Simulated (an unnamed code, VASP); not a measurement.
# Cross-check of ZnSe (Stilleite) between VASP and the unnamed code

Wanted: the spread between two codes on one cell, functional and k mesh. The cell is taken from a series of runs on this material, whose earlier steps may have relaxed, scaled, displaced or heated it; both programs get it as it stands. Other levels of theory on this material are compared in a session of their own.

Method: plane waves, with VASP 6.6.1 beside it; PBE, in the unnamed code.

## 1. The structure

It takes space group F-43m (No. 216, cubic). Conventional cell: a = 5.733 Å, b = 5.733 Å, c = 5.733 Å, α = 90.00°, β = 90.00°, γ = 90.00°. Nearest to Zn lie 4 Se at 2.48 Å. Se has 4 Zn at 2.48 Å nearest. Farther neighbours and most contacts between anions are not listed.

Coordinates:

```xyz
2
Lattice="0.0000 2.8664 2.8664 2.8664 0.0000 2.8664 2.8664 2.8664 0.0000" Properties=species:S:1:pos:R:3 pbc="T T T"
Zn    0.0000    0.0000    0.0000
Se    1.4332    1.4332    1.4332
```

## 2. VASP: dielectric response, PBE

The response to a field tests empty states and converges slowly with the mesh.

Lines of VASP's logs that name or quote its potential files are left out.

The input, INCAR:

```
SYSTEM = ZnSe
PREC = Accurate
ENCUT = 400
EDIFF = 1E-08
NELM = 120
ISMEAR = 0
SIGMA = 0.01
LREAL = .FALSE.
ALGO = Normal
GGA = PE
NBANDS = 15
LORBIT = 11
LWAVE = .FALSE.
LCHARG = .FALSE.
ISIF = 2
LEPSILON = .TRUE.
LASPH = .TRUE.
GGA_COMPAT = .FALSE.
EFERMI = MIDGAP
KPAR = 2
```

The input, POSCAR:

```
ZnSe
1.0
    0.0000000000      2.8664304610      2.8664304610
    2.8664304610      0.0000000000      2.8664304610
    2.8664304610      2.8664304610      0.0000000000
Zn Se
1 1
Direct
    0.0000000000      0.0000000000      0.0000000000
    0.2500000000      0.2500000000      0.2500000000
```

The input, KPOINTS:

```
Automatic mesh
0
Gamma
8 8 8
0 0 0
```

PAW data sets: Zn and Se (PBE family, release 64).

On the command line:

```
$ mpirun -np 2 vasp_std
```

Numbers of over 12 decimals in the logs are rounded to 6 here.

What it wrote:

```text
[banner, memory and clock lines left out]
running    2 mpi-ranks, on    1 nodes
 distrk:  each k-point on    1 cores,    2 groups
 distr:  one band on    1 cores,    1 groups

 POSCAR found type information on POSCAR ZnSe
 POSCAR found :  2 types and       2 ions
 LDA part: xc-table for (Slater+PW92), standard interpolation
 POSCAR, INCAR and KPOINTS ok, starting setup
 FFT: planning ... GRIDC
 FFT: planning ... GRID_SOFT
 FFT: planning ... GRID
 WAVECAR not read
 entering main loop
       N       E                     dE             d eps       ncg     rms          rms(c)
DAV:   1     0.742183130158E+02    0.74218E+02   -0.77356E+03   878   0.114E+03
DAV:   2    -0.182292088710E+01   -0.76041E+02   -0.72212E+02  1003   0.223E+02
DAV:   3    -0.628821631710E+01   -0.44653E+01   -0.44527E+01  1052   0.567E+01
DAV:   4    -0.632064673687E+01   -0.32430E-01   -0.32428E-01  1066   0.538E+00
DAV:   5    -0.632081001824E+01   -0.16328E-03   -0.16328E-03  1094   0.333E-01    0.448E+00
DAV:   6    -0.604882337653E+01    0.27199E+00   -0.56579E-01  1263   0.246E+01    0.344E+00
DAV:   7    -0.603075753128E+01    0.18066E-01   -0.15753E-01   982   0.363E+00    0.146E+00
DAV:   8    -0.603067620557E+01    0.81326E-04   -0.43761E-03  1080   0.627E-01    0.438E-01
DAV:   9    -0.603094885539E+01   -0.27265E-03   -0.10775E-03   982   0.252E-01    0.684E-02
DAV:  10    -0.603104844107E+01   -0.99586E-04   -0.14954E-04  1053   0.958E-02    0.175E-02
DAV:  11    -0.603105357981E+01   -0.51387E-05   -0.28525E-05   933   0.388E-02    0.526E-03
DAV:  12    -0.603105481031E+01   -0.12305E-05   -0.30001E-06  1094   0.104E-02    0.330E-03
DAV:  13    -0.603105488656E+01   -0.76247E-07   -0.56843E-07   961   0.604E-03    0.696E-04
DAV:  14    -0.603105492927E+01   -0.42711E-07   -0.49881E-08  1094   0.270E-03    0.474E-04
DAV:  15    -0.603105493176E+01   -0.24984E-08   -0.62705E-09   722   0.141E-03
   1 F= -.60310549E+01 E0= -.60310549E+01  d E =0.000000E+00
 Linear response reoptimize wavefunctions to high precision
DAV:   1    -0.603105494346E+01   -0.11699E-07   -0.80946E-10   813   0.413E-04
DAV:   2    -0.603105494349E+01   -0.21828E-10   -0.15272E-10   477   0.111E-04
 Linear response G [H, r] |phi>, progress :
  Direction:   1
       N       E                     dE             d eps       ncg     rms
RMM:   1    -0.533098408380E+02   -0.53310E+02    0.15344E+02  1438   0.661E+01
RMM:   2    -0.550059595362E+02   -0.16961E+01   -0.91208E+00  1488   0.215E+01
RMM:   3    -0.551304412580E+02   -0.12448E+00   -0.32420E-01  1540   0.424E+00
RMM:   4    -0.551369102194E+02   -0.64690E-02   -0.20948E-02  1643   0.808E-01
RMM:   5    -0.551367426467E+02    0.16757E-03   -0.15148E-03  1632   0.204E-01
RMM:   6    -0.551367925170E+02   -0.49870E-04   -0.38386E-04  1673   0.550E-02
RMM:   7    -0.551367724679E+02    0.20049E-04   -0.26746E-05  1658   0.169E-02
RMM:   8    -0.551367740074E+02   -0.15394E-05   -0.19273E-05  1422   0.571E-03
RMM:   9    -0.551367730157E+02    0.99166E-06   -0.15168E-06  1272   0.211E-03
RMM:  10    -0.551367732750E+02   -0.25934E-06   -0.82007E-06  1196   0.969E-04
RMM:  11    -0.551367733580E+02   -0.82979E-07    0.51140E-05  1039   0.511E-04
RMM:  12    -0.551367733663E+02   -0.82280E-08    0.22565E-05   918   0.357E-04
RMM:  13    -0.551367736364E+02   -0.27019E-06    0.49158E-05   837   0.345E-04
RMM:  14    -0.551367734502E+02    0.18628E-06    0.37171E-05   771   0.280E-04
RMM:  15    -0.551367739856E+02   -0.53545E-06   -0.84471E-06   707   0.321E-04
RMM:  16    -0.551367729231E+02    0.10625E-05    0.73197E-05   652   0.294E-04
RMM:  17    -0.551367746294E+02   -0.17064E-05    0.21751E-05   617   0.296E-04
 Linear response G [H, r] |phi>, progress :
  Direction:   2
       N       E                     dE             d eps       ncg     rms
RMM:   1    -0.545117907180E+02   -0.54512E+02    0.12360E+02  1439   0.645E+01
RMM:   2    -0.567299554199E+02   -0.22182E+01   -0.78159E+00  1474   0.198E+01
RMM:   3    -0.568237797984E+02   -0.93824E-01   -0.25899E-01  1530   0.375E+00
RMM:   4    -0.568281447132E+02   -0.43649E-02   -0.17875E-02  1643   0.724E-01
RMM:   5    -0.568279557152E+02    0.18900E-03   -0.13959E-03  1604   0.185E-01
RMM:   6    -0.568279972098E+02   -0.41495E-04   -0.36060E-04  1675   0.505E-02
RMM:   7    -0.568279759435E+02    0.21266E-04   -0.87755E-06  1644   0.158E-02
RMM:   8    -0.568279782529E+02   -0.23093E-05   -0.11019E-05  1408   0.535E-03
RMM:   9    -0.568279770362E+02    0.12167E-05    0.38628E-06  1262   0.200E-03
RMM:  10    -0.568279776539E+02   -0.61775E-06   -0.19494E-05  1186   0.873E-04
RMM:  11    -0.568279776928E+02   -0.38917E-07   -0.38028E-05  1050   0.488E-04
RMM:  12    -0.568279777892E+02   -0.96358E-07   -0.44009E-05   950   0.380E-04
RMM:  13    -0.568279777145E+02    0.74661E-07   -0.14288E-05   861   0.316E-04
RMM:  14    -0.568279777424E+02   -0.27876E-07   -0.38364E-05   798   0.281E-04
RMM:  15    -0.568279776660E+02    0.76356E-07    0.16191E-05   711   0.265E-04
RMM:  16    -0.568279777038E+02   -0.37738E-07   -0.23702E-05   667   0.273E-04
RMM:  17    -0.568279777157E+02   -0.11898E-07    0.18830E-05   640   0.259E-04
 Linear response G [H, r] |phi>, progress :
  Direction:   3
       N       E                     dE             d eps       ncg     rms
[...]
RMM:   8    -0.111222860787E+01   -0.54051E-08    0.67793E-09  1017   0.324E-04
 change of polarisation eV/A/(eV/A) component  1 :     2.224     0.994     0.269
 dielectric tensor                  component  1 :     9.545     3.817     1.034
 Linear response to external field (no local field effect), progress :
  Direction:   2
       N       E                     dE             d eps       ncg     rms          rms(c)
RMM:   1    -0.103670608302E+01   -0.10367E+01   -0.45223E+00  1264   0.372E+00
RMM:   2    -0.116686108673E+01   -0.13016E+00   -0.17703E-02  1495   0.726E-01
RMM:   3    -0.116731406589E+01   -0.45298E-03   -0.54475E-04  1508   0.114E-01
RMM:   4    -0.116731849394E+01   -0.44280E-05   -0.66399E-05  1568   0.249E-02
RMM:   5    -0.116731935149E+01   -0.85755E-06   -0.73339E-06  1568   0.757E-03
RMM:   6    -0.116731946966E+01   -0.11817E-06   -0.12328E-06  1279   0.243E-03
RMM:   7    -0.116731951879E+01   -0.49133E-07   -0.76950E-08  1005   0.913E-04
RMM:   8    -0.116731952890E+01   -0.10107E-07    0.29193E-08  1002   0.342E-04
RMM:   9    -0.116731953481E+01   -0.59120E-08    0.17384E-08   964   0.154E-04
 change of polarisation eV/A/(eV/A) component  2 :     0.994     2.335    -0.352
 dielectric tensor                  component  2 :     3.818     9.969    -1.351
 Linear response to external field (no local field effect), progress :
  Direction:   3
       N       E                     dE             d eps       ncg     rms          rms(c)
RMM:   1    -0.514655388936E+00   -0.51466E+00   -0.20713E+00  1273   0.316E+00
RMM:   2    -0.621158794162E+00   -0.10650E+00   -0.12869E-02  1518   0.617E-01
RMM:   3    -0.621579998928E+00   -0.42120E-03   -0.38919E-04  1483   0.831E-02
RMM:   4    -0.621590166870E+00   -0.10168E-04   -0.46892E-05  1542   0.152E-02
RMM:   5    -0.621590890967E+00   -0.72410E-06   -0.54680E-06  1521   0.402E-03
RMM:   6    -0.621591042876E+00   -0.15191E-06   -0.95583E-07  1244   0.124E-03
RMM:   7    -0.621591100593E+00   -0.57716E-07   -0.83148E-08   969   0.451E-04
RMM:   8    -0.621591104473E+00   -0.38807E-08    0.56494E-08   952   0.184E-04
 change of polarisation eV/A/(eV/A) component  3 :     0.268    -0.351     1.243
 dielectric tensor                  component  3 :     1.031    -1.350     5.776
 Linear response to external field, progress :
  Direction:   1
       N       E                     dE             d eps       ncg     rms          rms(c)
RMM:   1    -0.846193917905E+00   -0.84619E+00   -0.36357E+00  4135   0.353E+00
RMM:   2    -0.966683254046E+00   -0.12049E+00   -0.16315E-02  4971   0.686E-01    0.145E+00
RMM:   3    -0.938829721683E+00    0.27854E-01   -0.24324E-02  4799   0.841E-01    0.809E-01
RMM:   4    -0.974805455207E+00   -0.35976E-01   -0.31050E-02  4980   0.939E-01    0.166E-01
RMM:   5    -0.993423808897E+00   -0.18618E-01   -0.15312E-03  4865   0.225E-01    0.343E-02
RMM:   6    -0.994697528645E+00   -0.12737E-02   -0.79884E-05  4811   0.466E-02    0.197E-02
RMM:   7    -0.995853205994E+00   -0.11557E-02   -0.32780E-05  4840   0.251E-02    0.176E-03
RMM:   8    -0.995924758401E+00   -0.71552E-04   -0.37795E-06  5039   0.356E-03    0.110E-03
RMM:   9    -0.995914686772E+00    0.10072E-04   -0.15380E-06  5106   0.168E-03    0.178E-04
RMM:  10    -0.995921524754E+00   -0.68380E-05   -0.69392E-07  4760   0.320E-04    0.750E-05
RMM:  11    -0.995918857710E+00    0.26670E-05   -0.22317E-07  4389   0.196E-04    0.169E-05
RMM:  12    -0.995917630652E+00    0.12271E-05   -0.26429E-07  3099   0.514E-05    0.769E-06
 change of polarisation eV/A/(eV/A) component  1 :     1.838     0.459     0.207
 dielectric tensor                  component  1 :     8.060     1.765     0.794
 Linear response to external field, progress :
  Direction:   2
       N       E                     dE             d eps       ncg     rms          rms(c)
RMM:   1    -0.846183572634E+00   -0.84618E+00   -0.36356E+00  4132   0.353E+00
RMM:   2    -0.966598719694E+00   -0.12042E+00   -0.15836E-02  4969   0.686E-01    0.145E+00
RMM:   3    -0.938826095604E+00    0.27773E-01   -0.24366E-02  4807   0.841E-01    0.809E-01
RMM:   4    -0.974792294228E+00   -0.35966E-01   -0.31063E-02  4986   0.939E-01    0.166E-01
RMM:   5    -0.993438796382E+00   -0.18647E-01   -0.15487E-03  4863   0.225E-01    0.344E-02
RMM:   6    -0.994689663636E+00   -0.12509E-02   -0.81313E-05  4804   0.463E-02    0.197E-02
RMM:   7    -0.995853209485E+00   -0.11635E-02   -0.35532E-05  4840   0.251E-02    0.175E-03
RMM:   8    -0.995924689478E+00   -0.71480E-04   -0.44191E-06  5043   0.355E-03    0.110E-03
RMM:   9    -0.995914266082E+00    0.10423E-04   -0.15552E-06  5108   0.167E-03    0.179E-04
RMM:  10    -0.995920802689E+00   -0.65366E-05   -0.18944E-07  4756   0.316E-04    0.755E-05
RMM:  11    -0.995918313986E+00    0.24887E-05    0.11162E-08  4390   0.197E-04    0.168E-05
RMM:  12    -0.995917050606E+00    0.12634E-05    0.29159E-07  3092   0.509E-05    0.775E-06
 change of polarisation eV/A/(eV/A) component  2 :     0.448     1.838     0.172
 dielectric tensor                  component  2 :     1.719     8.060     0.659
 Linear response to external field, progress :
  Direction:   3
       N       E                     dE             d eps       ncg     rms          rms(c)
RMM:   1    -0.847469817235E+00   -0.84747E+00   -0.36484E+00  4135   0.352E+00
RMM:   2    -0.966590467370E+00   -0.11912E+00   -0.15926E-02  4971   0.685E-01    0.145E+00
RMM:   3    -0.938824862011E+00    0.27766E-01   -0.24387E-02  4801   0.841E-01    0.809E-01
RMM:   4    -0.974803162895E+00   -0.35978E-01   -0.31124E-02  4981   0.939E-01    0.166E-01
RMM:   5    -0.993433045579E+00   -0.18630E-01   -0.15609E-03  4866   0.226E-01    0.344E-02
RMM:   6    -0.994695262620E+00   -0.12622E-02   -0.87509E-05  4810   0.466E-02    0.197E-02
RMM:   7    -0.995853782264E+00   -0.11585E-02   -0.37161E-05  4840   0.251E-02    0.176E-03
RMM:   8    -0.995925268499E+00   -0.71486E-04   -0.49125E-06  5044   0.357E-03    0.110E-03
RMM:   9    -0.995914811168E+00    0.10457E-04   -0.18285E-06  5094   0.168E-03    0.178E-04
RMM:  10    -0.995921771510E+00   -0.69603E-05   -0.80792E-07  4774   0.322E-04    0.740E-05
RMM:  11    -0.995918959818E+00    0.28117E-05   -0.26252E-07  4374   0.193E-04    0.168E-05
RMM:  12    -0.995917747162E+00    0.12127E-05   -0.26336E-07  3096   0.511E-05    0.773E-06
 change of polarisation eV/A/(eV/A) component  3 :     0.354     0.313     1.838
 dielectric tensor                  component  3 :     1.358     1.201     8.060
 Born effective charges drift removed
```

From OUTCAR (step 2):

```text
ion  position               nearest neighbor table
   1  0.000  0.000  0.000-   2 2.48   2 2.48   2 2.48   2 2.48
   2  0.250  0.250  0.250-   1 2.48   1 2.48   1 2.48   1 2.48

  LATTYP: Found a face centered cubic cell.
 ALAT       =     5.7328609220

 Subroutine GETGRP returns: Found 24 space group operations
 (whereof 24 operations were pure point group operations)

The static configuration has the point symmetry T_d .

 Found     29 irreducible k-points:

   k-points           NKPTS =     29   k-points in BZ     NKDIM =     29   number of bands    NBANDS=     15

   dimension x,y,z NGX =    28 NGY =   28 NGZ =   28
   dimension x,y,z NGXF=    56 NGYF=   56 NGZF=   56

   ENCUT  =  400.0 eV  29.40 Ry    5.42 a.u.   6.61  6.61  6.61*2*pi/ulx,y,z

   NELECT =      18.0000    total number of electrons

 k-points in reciprocal lattice and weights: Automatic mesh
   0.00000000  0.00000000  0.00000000       0.002
   0.12500000  0.00000000  0.00000000       0.016
   0.25000000  0.00000000  0.00000000       0.016
   0.37500000  0.00000000  0.00000000       0.016
   0.50000000  0.00000000  0.00000000       0.008
   0.12500000  0.12500000  0.00000000       0.012
   0.25000000  0.12500000  0.00000000       0.047
   0.37500000  0.12500000  0.00000000       0.047
   0.50000000  0.12500000  0.00000000       0.047
[...]
-0.37500000  0.50000000  0.12500000       0.023
  -0.25000000  0.50000000  0.25000000       0.012

 average (electrostatic) potential at core
       1 -37.3013       2 -56.1904

  Total       -0.0068363     -0.0068363     -0.0068363     -0.0000000      0.0000000     -0.0000000
  in kB       -0.2325299     -0.2325299     -0.2325299     -0.0000000      0.0000000     -0.0000000
  external PRESSURE =      -0.2325299 kB  Pullay stress =       0.0000000 kB

  energy-cutoff  :      400.00
  volume of cell :       47.10
      direct lattice vectors                 reciprocal lattice vectors
     0.000000000  2.866430461  2.866430461    -0.174432977  0.174432977  0.174432977
     2.866430461  0.000000000  2.866430461     0.174432977 -0.174432977  0.174432977
     2.866430461  2.866430461  0.000000000     0.174432977  0.174432977 -0.174432977

 POSITION                                       TOTAL-FORCE (eV/Angst)
 -----------------------------------------------------------------------------------
      0.00000      0.00000      0.00000        -0.000000     -0.000000     -0.000000
      1.43322      1.43322      1.43322         0.000000      0.000000      0.000000
 -----------------------------------------------------------------------------------
    total drift:                                0.000000      0.000000      0.000000

 MACROSCOPIC STATIC DIELECTRIC TENSOR (including local field effects in DFT)
 ------------------------------------------------------
           8.059665    -0.000000     0.000000
           0.000000     8.059665    -0.000000
          -0.000000     0.000000     8.059665
 ------------------------------------------------------

 PIEZOELECTRIC TENSOR (including local field effects)  for field in x, y, z        (C/m^2)
          XX          YY          ZZ          XY          YZ          ZX
  --------------------------------------------------------------------------------
  x    -0.00000    -0.00000    -0.00000     0.00000    -0.73411     0.00000
  y     0.00000     0.00000    -0.00000     0.00000     0.00000    -0.73411
  z    -0.00000     0.00000     0.00000    -0.73411     0.00000     0.00000

 BORN EFFECTIVE CHARGES (including local field effects) (in |e|, cummulative output)
 ---------------------------------------------------------------------------------
 ion    1
    1     2.14322    -0.00000     0.00000
    2     0.00000     2.14322     0.00000
    3    -0.00000    -0.00000     2.14322
 ion    2
    1    -2.14322     0.00000    -0.00000
    2     0.00000    -2.14322     0.00000
    3     0.00000     0.00000    -2.14322
```

## Rerun: too coarse a k mesh for the dielectric tensor

The dielectric tensor of VASP's dielectric run in step 2 comes from a 8×8×8 mesh. It converges far more slowly with the k mesh than the energy does, because the transitions with the least energy weigh most and often lie in a small part of the zone. VASP doesn't warn of that, so only denser meshes can show it.

The rerun has a denser mesh. Changes to INCAR:

```diff
-KPAR = 2
+KPAR = 4
```

KPOINTS:

```
Automatic mesh
0
Gamma
24 24 24
0 0 0
```

KPAR shares the k points among the ranks. The runs of the test:

| run | k mesh | ε∞ xx | Born charge xx of the first Zn (e) | Born charge xx of the first Se (e) |
| --- | --- | --- | --- | --- |
| first run | 8×8×8 | 8.060 | 2.143 | -2.143 |
| the same again | 8×8×8 | 8.060 | 2.143 | -2.143 |
| test | 12×12×12 | 7.456 | 2.110 | -2.110 |
| test | 16×16×16 | 7.361 | 2.107 | -2.107 |
| rerun | 24×24×24 | 7.336 | 2.106 | -2.106 |

The last two rows agree within 0.026 in ε∞ and 0.001 e, so these results are converged in this setting to about that. The first run was on 2 MPI ranks of Intel Xeon at 2.60GHz (Ice Lake), shared host. The new runs used another build of VASP 6.6.1, on 4 MPI ranks of AMD EPYC (Zen 3) in a virtual machine, shared host.

ε∞ xx goes from 8.060 to 7.336 (-9.0 %). The new values replace the first ones. The other numbers above are still those of the first settings.

(Part 1 of 2 ends here.)

[Lines on the potential files, build, host, timing and source positions are cut from VASP's logs without a mark.]

[Logs are printed without paths, hosts, clocks, repeated set-up lines and the standing remarks that a program may print on its own settings, such as how far it seeks lower states.]

[Hosts, paths, dates, database ids (printed as entryN), source tags and the programs' standing remarks are cut or masked in the printed files.]

[VASP runs that did not converge can be left out without a line of their own.]
